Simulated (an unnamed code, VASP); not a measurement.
**Cross-check of TiSe2 between VASP and the unnamed code**

Aim: how closely do two programs agree when they are given the same cell, functional and k mesh? The cell is taken from a series of runs on this material, whose earlier steps may have relaxed, scaled, displaced or heated it; both programs get it as it stands.

Calculated with the unnamed code; plane waves, with VASP 6.6.1 beside it; PBEsol.

## 1. The starting structure

The cell holds 3 atoms: 1 Ti and 2 Se. Cell: a = 3.431 Å, b = 3.457 Å, c = 29.927 Å, α = 90.0°, β = 90.0°, γ = 119.8°. Vacuum lies along c.

## 2. The unnamed code: zone-centre phonons, PBEsol

The unnamed code runs on its PAW soft_1 files.

Second derivatives magnify differences that forces hide, and they need a tight electronic threshold.

Input file input.yaml:

```yaml
crystal:
  lattice:
    - [3.4313599128, 0.0, 0.0]
    - [-1.7156799564, 3.0016614687, 0.0]
    - [0.0, 0.0, 29.9272]
  atoms:
    - { symbol: Ti, position: [0.0, 0.0, 0.3341441899] }
    - { symbol: Se, position: [0.3325362251, 0.6650724502, 0.3862358975] }
    - { symbol: Se, position: [0.6674637749, 0.3349275498, 0.2820524823] }
  periodic: [true, true, false]
kpoints:
  mp_grid: { grid: [15, 15, 1] }
hamiltonian:
  xc: pbesol
  pseudopotentials: { kind: paw, paw: { folder: soft_1 }, xc_functional: pbe }
scf:
  occupations: { method: methfessel_paxton, width: 0.2 }
output:
  eigenvalues: true
phonons:
  method: dfpt
```

On the command line:

```
dft run input.yaml --threads 4 --pin off --max-ram 16384MiB --backend cpu --events-out ev --progress --plain --runs-dir out
```

Numbers of over 12 decimals in the logs are rounded to 6 here.

Output:

```text
Warning: crystal.symmetry: narrowed to the stabiliser of the run's FFT grids — unitary ops 4 → 2. A phonons.method: dfpt run fills in the rows of the dynamical matrix that it does not solve by its symmetry operations, which is exact only for operations that map its FFT grids onto themselves: filled in by any other, the frequencies could depend on the order in which like atoms are typed, or, by more than the grids' own error, on where the crystal sits among the grids' points. Excluded: 2 operations. The run can therefore solve more perturbations, solve them on more k-points, or both, and cost more. [rest of the remark cut]
Engine: dft, aarch64-unknown-linux-gnu
Pseudopotentials: kind: paw
Pseudopotential: Ti, paw, valence charge 12, recommended cutoff 420 eV (normal), soft_1/Ti.paw
Pseudopotential: Se, paw, valence charge 16, recommended cutoff 420 eV (normal), soft_1/Se.paw
Functional definition: PBEsol
  exchange = pbesol_x
  correlation = pbesol_c
Crystal: 3 atoms, lattice volume = 308.244 Å³
Basis set: ecut = 420 eV, 5979 PW (Γ), exchange–correlation on 48×48×432 points (8 copies of the dense FFT grid, shifted against one another)
Bands: 27, of which v1, the nominal top of the filled ones, is band 22 counted from 1 (21 counted from 0)
Symmetry: 4 space group operations
k-points: 64 of 225 (irreducible under 2 space group operations, time reversal used)
Non-local potential: Ti, projectors of the file, l = 0: 3, l = 1: 2, l = 2: 3, l = 3: 1
Non-local potential: Se, projectors of the file, l = 0: 2, l = 1: 2, l = 2: 3, l = 3: 1
PAW form: soft (Blöchl's): semilocal exchange-correlation on the pseudo side does not see the compensation charge
PAW frozen core: Ti, regenerated for the run's functional, and the local potential with it (the file was generated under x = pbe(κ = 0.804, μ = 0.219515), c = pbe(β = 0.066725))
PAW frozen core: Se, regenerated for the run's functional, and the local potential with it (the file was generated under x = pbe(κ = 0.804, μ = 0.219515), c = pbe(β = 0.066725))
PAW one-centre angular grid: Ti, 590 points (default); XC on 64 Gauss nodes
PAW one-centre angular grid: Se, 590 points (default); XC on 64 Gauss nodes
Initial density: superposition of atomic densities (neutral atoms: chi_scale 0, normalization atom)
Initial wavefunctions: pseudopotential atomic-orbital guess
Functional: x = pbesol(κ = 0.804, μ = 0.123457), c = pbesol(β = 0.046)
SCF iter   1: F=—  HF=-13326.235798 eV  |F-HF|=—  |Δ(HF+E_count)|=         —  Δρ=2.19e-2  dr2=1.92e0  ethr=3.10e-3  ⟨swp⟩=11.5  Hψ=10324  notcnv=0
preconditioner: auto → LDOS  [metal: Δε(μ)=0.034 eV  Ē_g=7.726 eV  σ=0.200 eV  W_gap=0.14  n_scr=18 (ndim 8)  ℏωp=8.5 eV  f_vac=0.764  D(μ)=0.69/eV (n_scr^D=6)  β→1.0]
SCF iter   2: F=—  HF=-13326.480958 eV  |F-HF|=—  |Δ(HF+E_count)|=   2.45e-1  S|Δr|=    0.00e0  Δρ=2.19e-2  dr2=2.52e0  ethr=3.10e-3  ⟨swp⟩=4.0  Hψ=4815  notcnv=0  defer=6
SCF iter   3: F=—  HF=-13325.661055 eV  |F-HF|=—  |Δ(HF+E_count)|=   8.20e-1  S|Δr|=    0.00e0  Δρ=2.36e-3  dr2=1.90e-2  ethr=3.10e-3  ⟨swp⟩=4.0  Hψ=3885  notcnv=0  defer=6
SCF iter   4: F=—  HF=-13325.673178 eV  |F-HF|=—  |Δ(HF+E_count)|=   1.21e-2  S|Δr|=    0.00e0  Δρ=1.71e-3  dr2=1.84e-2  ethr=4.32e-5  ⟨swp⟩=3.4  Hψ=4078  notcnv=0  defer=6
SCF iter   5: F=—  HF=-13325.670878 eV  |F-HF|=—  |Δ(HF+E_count)|=   2.30e-3  S|Δr|=    0.00e0  Δρ=7.98e-4  dr2=1.47e-3  ethr=4.18e-5  ⟨swp⟩=1.5  Hψ=1787  notcnv=0  defer=6
SCF iter   6: F=—  HF=-13325.670474 eV  |F-HF|=—  |Δ(HF+E_count)|=   4.04e-4  S|Δr|=    0.00e0  Δρ=1.73e-4  dr2=2.31e-4  ethr=3.34e-6  ⟨swp⟩=3.6  Hψ=3718  notcnv=0  defer=6
SCF iter   7: F=—  HF=-13325.670447 eV  |F-HF|=—  |Δ(HF+E_count)|=   2.72e-5  S|Δr|=    0.00e0  Δρ=2.06e-5  dr2=2.21e-6  ethr=5.25e-7  ⟨swp⟩=2.9  Hψ=2536  notcnv=0  defer=6
SCF iter   8: F=—  HF=-13325.670504 eV  |F-HF|=—  |Δ(HF+E_count)|=   5.72e-5  S|Δr|=    0.00e0  Δρ=1.07e-5  dr2=1.69e-7  ethr=5.02e-9  ⟨swp⟩=3.6  Hψ=3790  notcnv=0  defer=6
SCF iter   9: F=—  HF=-13325.670504 eV  |F-HF|=—  |Δ(HF+E_count)|=   8.57e-8  S|Δr|=    0.00e0  Δρ=2.17e-6  dr2=8.33e-9  ethr=3.84e-10  ⟨swp⟩=2.9  Hψ=3406  notcnv=0  defer=6
SCF iter  10: F=—  HF=-13325.670504 eV  |F-HF|=—  |Δ(HF+E_count)|=   2.32e-8  S|Δr|=    0.00e0  Δρ=2.99e-7  dr2=3.38e-10  ethr=1.89e-11  ⟨swp⟩=4.0  Hψ=3973  notcnv=0  defer=6
SCF iter  11: F=—  HF=-13325.670504 eV  |F-HF|=—  |Δ(HF+E_count)|=  2.87e-10  S|Δr|=    0.00e0  Δρ=8.76e-8  dr2=4.20e-11  ethr=1.00e-12  ⟨swp⟩=3.7  Hψ=3522  notcnv=0  defer=6
SCF iter  12: F=-13325.670504 eV  HF=-13325.670504 eV  |F-HF|=1.46e-11  |Δ(HF+E_count)|=   1.03e-9  S|Δr|=    0.00e0  Δρ=1.34e-8  dr2=5.27e-13  ethr=1.00e-12  ⟨swp⟩=13.1  Hψ=11349  notcnv=0
SCF 1 converged in 12 iterations: F = -13325.670504 eV  dr2 = 5.27e-13
  greatest PAW one-centre occupation: 1.000 electrons in one spin orbital (limit 2), on the Se atom at site 2 (counted from 0), in its partial waves of l = 2
DFPT response loops at Γ: preconditioner auto → none (partly filled bands, converged f_vac=0.771); β = 0.50; Broyden in place of MSR1
SCF converged after 12 iterations
Stability not checked: this state was not tested for a lower state beside it, because cold or Methfessel-Paxton smearing, or corrected tetrahedra, fill the levels in a way that the test cannot read (fill_not_monotonic; see scf.lower_state_search)
Free energy (F): -13325.670504 eV
Harris-Foulkes:  -13325.670504 eV  (|F-HF|=1.46e-11)
Internal energy: -13325.672429 eV  (E = F + TS)
E sigma→0 (E₀):  -13325.670985 eV
Entropy (-TS):   0.001925 eV (0.642 meV/atom)
Fermi energy:    -5.304047 eV
Step filling:    the computed levels leave a gap of 0.0044 eV = 0.0 smearing widths at the electron count; against every level under it full and every level over it empty, smearing changes F+E_penalty+E_count by -0.103 meV and its σ→0 estimate by -0.584 meV
--- Per-component energies (eV) ---
  E_band       = -1577.435061
  E_kinetic    = 502.141652
  E_local      = -105680.220073  (includes V_loc(G=0)·N_el)
  E_nonlocal   = -644.575888
  E_hartree    = 52561.030339
  E_xc         = -285.053314
  E_vxc        = -326.455795  (∫ρ·V_xc dr)
  E_paw        = -5188.924840  (= ΣΔE_a)
  E_vpaw       = -550.384843  (= ΣTr[D̂ρ^β])
  E_aug_tail   = -0.000782  (compensation charges beyond the density's cutoff)
  E_ewald      = 45407.774188
  E_core_change = 2.156288  (= ΣΔE_core)
  E_smearing   = 0.001925  (= −TS)
  E_closure    = -0.000000  (closes the sum)
  Σ components = -13325.670504   (vs F -13325.670504, Δ=0.00e0)
--- Band table (eV; the first three rows and the last of 64) ---
  k-point 0: bands = [... 18 lower, -7.3442, -6.8870, -4.7734, -4.7257, -4.6297, -4.5515, -4.5220, -1.5651, ... 1 higher]
  k-point 1: bands = [... 18 lower, -7.3299, -6.6593, -5.3942, -5.0903, -4.6601, -4.2149, -4.1931, -1.8617, ... 1 higher]
  k-point 2: bands = [... 18 lower, -7.2962, -6.4540, -6.3110, -5.5018, -4.7432, -3.9410, -3.8919, -2.3655, ... 1 higher]
  k-point 63: bands = [... 18 lower, -8.1848, -7.9509, -7.7509, -7.0291, -4.3607, -3.9071, -3.4241, -2.6900, ... 1 higher]
--- Phonons (Γ-DFPT): 9 representative perturbations + reference, on 64 of 225 k-points (Σ response iterations 43) ---
  ASR residual: 2.181e-5 → 0.000e0 eV/Å²; symmetrization residual: 5.883e-6 eV/Å²
  The last average, over the group as it would stand without the narrowing to the FFT grids, took up to 2.969e-6 eV/Å² of the zone centre's force constants
  ASR residual per site (eV/Å²): 2.18e-5 9.82e-6 8.28e-6
  Γ frequencies (cm⁻¹): 0.00 0.00 0.00 136.69 136.82 148.22 149.29 195.58 311.73
  non-analytic LO–TO correction: not included (Born effective charges unavailable; polar crystals: no LO–TO splitting at Γ)
```

Elapsed: 4.9 min, on 4 threads of Arm Neoverse N1, shared host; peak memory 2 GiB.

The column dr2 measures how far the density is from self-consistency, as an energy; F and HF (Harris–Foulkes) agree once it is small.

(Continued in part 2 of 2.)

[Lines on the potential files, build, host, timing and source positions are cut from VASP's logs without a mark.]

[Logs are printed without paths, hosts, clocks, repeated set-up lines and the standing remarks that a program may print on its own settings, such as how far it seeks lower states.]

[Hosts, paths, dates, database ids (printed as entryN), source tags and the programs' standing remarks are cut or masked in the printed files.]

[VASP runs that did not converge can be left out without a line of their own.]
